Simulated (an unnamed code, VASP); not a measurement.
## One calculation of CsGd3S, two programs

File INCAR:

```
  ALGO = Normal
  EDIFF = 1E-7
  ENCUT = 520
  GGA = PE
  ISIF = 2
  ISMEAR = 0
  ISPIN = 2
  LASPH = T
  LCHARG = F
  LMAXMIX = 6
  LORBIT = 11
  LREAL = F
  LWAVE = F
  MAGMOM = 0 7 7 7 0
  NBANDS = 46
  NELM = 150
  PREC = Accurate
  SIGMA = 0.1
```

The input KPOINTS:

```
k-points
0
Gamma
  4 4 4
```

POSCAR

```
CsGd3S
1.0
    5.6222863900      0.0000000000      0.0000000000
    0.0000000000      5.6222863900      0.0000000000
    0.0000000000      0.0000000000      5.6222863900
Cs Gd S
1 3 1
Direct
    0.5000000000      0.5000000000      0.5000000000
    0.0000000000      0.5000000000      0.5000000000
    0.5000000000      0.0000000000      0.5000000000
    0.5000000000      0.5000000000      0.0000000000
    0.0000000000      0.0000000000      0.0000000000
```

Input for the unnamed code:

```yaml
crystal:
  lattice:
    - [5.62228639, 0.0, 0.0]
    - [0.0, 5.62228639, 0.0]
    - [0.0, 0.0, 5.62228639]
  atoms:
    - { symbol: Cs, position: [0.5, 0.5, 0.5] }
    - { symbol: Gd, position: [0.0, 0.5, 0.5], spin: 7.0 }
    - { symbol: Gd, position: [0.5, 0.0, 0.5], spin: 7.0 }
    - { symbol: Gd, position: [0.5, 0.5, 0.0], spin: 7.0 }
    - { symbol: S, position: [0.0, 0.0, 0.0] }
basis:
  ecutwfc: 420
kpoints:
  mp_grid: { grid: [4, 4, 4] }
hamiltonian:
  xc: pbe
scf:
  occupations: { method: gaussian, width: 0.1 }
  lower_state_search: "off"
output:
  forces: true
  stress: true
  eigenvalues: true
  populations: true
magnetization:
  spin_polarized: true
```

Alike in both runs: task single point; functional PBE; k mesh 4 × 4 × 4; occupations gaussian, width 0.1 eV; collinear spin.

```csv
,VASP,unnamed code
version,VASP 6.6.1,unnamed code
potentials or method,"VASP PAW PBE potentials, release 64 (Cs_sv, Gd, S), cutoff 520 eV","scalar-relativistic, plane waves, PAW"
valence electrons in the cell,69,69
```

```csv
,VASP,unnamed code,unnamed code less VASP
gap on the k mesh at the Fermi level (eV),none,none,-
pressure (GPa),0.7,0.2,-0.50
net moment per atom (μB),4.33,4.43,+0.103
size of the moment on the site where the two differ most (μB),6.73,6.90,+0.172
```

The net moments are unlike, so the other rows may belong to different states. Site moments also hang on the region over which each program counts them. A gap of «none» marks a metal or a gap that the smearing closes.

Spin-orbit coupling is off throughout. Noted on VASP's run: too few bands were computed for a metal, which may touch its energy and stress.

Run times:

- unnamed code: 13 s of wall time on 1 thread of an Intel Xeon 6975P-C (Granite Rapids), started by `dft run input.yaml --threads 1 --pin off --max-ram 2560MiB --backend cpu --events-out ev --progress --plain --runs-dir out`.

Each time is that of a single run on a host shared with other jobs, which can slow it. A run may also have computed things that aren't shown. The unnamed code was a development build. These times show the scale of the cost.

A closer look at the VASP input:

There is a warning in the output of the VASP run above:

```
Your highest band is occupied at some k-points! Unless you are
performing a calculation for an insulator or semiconductor, without
unoccupied bands, you have included TOO FEW BANDS!! Please increase
the parameter NBANDS in file INCAR to ensure that the highest band
is unoccupied at all k-points. It is always recommended to include
a few unoccupied bands to accelerate the convergence of
molecular-dynamics runs (even for insulators or semiconductors),
since the presence of unoccupied bands improves wavefunction
prediction and helps to suppress 'band-crossings'.
```

With 46 bands the highest one wasn't always empty. A run without an empty band can't tell whether further states should be occupied, and if they should, its results are off.

So the calculation was run again with this line in the INCAR, and nothing else changed:

```
NBANDS = 65
```

The warning no longer appears.

|  | first run | second run |
| --- | --- | --- |
| energy per atom, σ → 0 (eV) | -6.7632 | -6.7741 |
| size of the cell's net moment (μB) | 21.63 | 22.06 |

With the change the net moment rises by 0.43 μB and the energy per atom falls by 0.0109 eV. As far as this setting goes, the second run's values are the better ones. The other settings and the input cell are as before, and weren't tested.

Both runs used VASP 6.6.1, the later one in a build with local bug fixes that don't change this comparison.
